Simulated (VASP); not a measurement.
Here is a VASP 6.6.1 calculation.

File INCAR:

```
SYSTEM = GaN
PREC = Accurate
ENCUT = 520
EDIFF = 1E-8
ISMEAR = 0
SIGMA = 0.01
LREAL = .FALSE.
LASPH = .TRUE.
NELM = 80
ALGO = Normal
ISIF = 2
LWAVE = .FALSE.
LCHARG = .FALSE.
METAGGA = R2SCAN
LMIXTAU = .TRUE.
LCALCEPS = .TRUE.
```

KPOINTS

```
Automatic mesh
0
G
  8 8 8
  0 0 0
```

Contents of POSCAR:

```
GaN
1.0
    0.0000000000      2.1085153661      2.1085153661
    2.1085153661      0.0000000000      2.1085153661
    2.1085153661      2.1085153661      0.0000000000
Ga N
1 1
Direct
    0.5000000000      0.5000000000      0.5000000000
    0.0000000000      0.0000000000      0.0000000000
```

Potentials or basis: VASP PAW PBE potentials, release 64 (Ga_d, N).

Command:

```console
$ cat potpaw_PBE.64/Ga_d/POTCAR potpaw_PBE.64/N/POTCAR > POTCAR
$ mpirun -np 1 vasp_std > vasp.out
```

What does it give for the electronic dielectric tensor (diagonal)?

7.13.

Estimate the Born charges (mean of the diagonal).

Ga +3.52; N -3.52 e.

What does it give for the band gap on the k mesh?

1.17 eV (least direct gap 3.41 eV).

Born effective charge tensors (e):
atom 1, Ga
```
3.52 0.00 0.00
0.00 3.52 0.00
0.00 0.00 3.52
```
atom 2, N
```
-3.52  0.00  0.00
 0.00 -3.52  0.00
 0.00  0.00 -3.52
```

 A k mesh can miss the band edges.

Run time: the VASP run behind this (2 atoms in its input) took 20 min of wall time on one MPI rank of AMD EPYC 7R13. The host was shared with other jobs.

A second look at the settings:

There is a warning in the output of the VASP run above:

```
One or more components of EFIELD_PEAD are too large for comfort. In
all probability, you are too near to the onset of Zener tunneling.
Possible SOLUTIONS:
) Choose a smaller electric field.
) Use a less dense grid of k-points.
```

The finite field is too strong for this gap and k mesh. Near the onset of Zener tunnelling the polarised state is no longer stable, and the response needn't be linear. A weaker field also needs a tight EDIFF, as the signal shrinks with it.

The run was repeated with this line in the INCAR, all else as before:

```
EFIELD_PEAD = 0.002 0.002 0.002
```

The warning no longer appears.

|  | first run | second run |
| --- | --- | --- |
| electronic dielectric constant, mean of the diagonal | 7.13 | 7.19 |
| largest Born charge in size, mean of the diagonal (e) | 3.52 | 3.63 |

With the change the largest Born charge rises by 0.11 e. The weaker field's signal is nearer the noise of the electronic convergence, so the difference is a guide to the uncertainty rather than a correction.

Both runs used VASP 6.6.1, the later one in a build with local bug fixes that don't change this comparison. The second took 8.6 min on one core of an Intel Xeon 6975P-C, on a shared host.
